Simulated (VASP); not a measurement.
Si3Ge:

```
Si Ge
1.0
     2.71500    0.00000    0.00000
    -1.35750    2.35126    0.00000
     0.00000    0.00000   10.11061
Si Ge
3 1
Direct
  0.00000 0.00000 0.50000
  0.00000 0.00000 0.74356
  0.00000 0.00000 0.25644
  0.00000 0.00000 0.00000
```

The cell was built by a generator and needn't be a form met in nature.

```yaml
Program: VASP 6.6.1
Task: relaxation of cell and atoms
Functional: RPBE
Potentials_or_basis: VASP PAW PBE potentials, release 64 (Si, Ge_d)
Cutoff: 600 eV
k_mesh: 11 × 11 × 3
Occupations: gaussian, width 0.05 eV
Spin: no spin polarisation
```

At the start: pressure 1.7 GPa; volume 16.14 Å³/atom.

Question: Where does the relaxation end?

Answer: Over 10 steps the energy falls by 4.9 meV/atom and the volume is 16.42 Å³/atom (+1.8 %); space group P6/mmm (No. 191, to 0.05 Å).

Step by step:
```
step  energy change (eV)  largest force (eV/Å)  pressure (GPa)  volume (Å³)
   1              0.0000                0.0003            1.69        64.54
   2             -0.0140                0.0169           -0.51        66.13
   3             -0.0195                0.0359            0.10        65.54
   4             -0.0195                0.0360            0.20        65.52
   5             -0.0197                0.0259           -0.04        65.69
   6             -0.0197                0.0250           -0.10        65.71
   7             -0.0197                0.0256           -0.02        65.69
   8             -0.0197                0.0253           -0.03        65.70
   9             -0.0197                0.0151           -0.02        65.69
  10             -0.0198                0.0034           -0.01        65.69
```

Final structure:
```cif
data_structure
_symmetry_space_group_name_H-M 'P 1'
_symmetry_Int_Tables_number 1
_cell_length_a 2.7146
_cell_length_b 2.7146
_cell_length_c 10.2928
_cell_angle_alpha 90.000
_cell_angle_beta 90.000
_cell_angle_gamma 120.000
_cell_volume 65.69
loop_
_atom_site_label
_atom_site_type_symbol
_atom_site_fract_x
_atom_site_fract_y
_atom_site_fract_z
_atom_site_occupancy
Si1 Si 0.00000 0.00000 0.50000 1
Si2 Si 0.00000 0.00000 0.74311 1
Si3 Si 0.00000 0.00000 0.25689 1
Ge1 Ge 0.00000 0.00000 0.00000 1
```

Caveat: the PAW data sets were made with another functional, which shifts forces and pressure a little.

The RPBE cell relaxation behind this (4 atoms in its input) took 2.5 min of wall time on one MPI rank of Intel Xeon Platinum 8259CL (Skylake/Cascade Lake). Command: `mpirun -np 1 vasp_std > vasp.out`. The host was shared with other jobs.

Follow-up:

There is a warning in the output of the VASP run above:

```
Your highest band is occupied at some k-points! Unless you are
performing a calculation for an insulator or semiconductor, without
unoccupied bands, you have included TOO FEW BANDS!! Please increase
the parameter NBANDS in file INCAR to ensure that the highest band
is unoccupied at all k-points. It is always recommended to include
a few unoccupied bands to accelerate the convergence of
molecular-dynamics runs (even for insulators or semiconductors),
since the presence of unoccupied bands improves wavefunction
prediction and helps to suppress 'band-crossings'.
```

With 17 bands the highest one wasn't always empty. A run without an empty band can't tell whether further states should be occupied, and if they should, its results are off.

So the calculation was run again with this line in the INCAR, and nothing else changed:

```
NBANDS = 24
```

The warning no longer appears.

|  | first run | second run |
| --- | --- | --- |
| relaxed volume per atom (Å³) | 16.42 | 16.42 |
| relaxed length of the first cell vector (Å) | 2.715 | 2.715 |
| relaxed length of the third cell vector (Å) | 10.293 | 10.291 |

Here the values hardly move, which could only be known by checking.

Both runs used VASP 6.6.1, the later one in a build with local bug fixes. The second took 176 s on one core of an Intel Xeon 6975P-C, on a shared host.
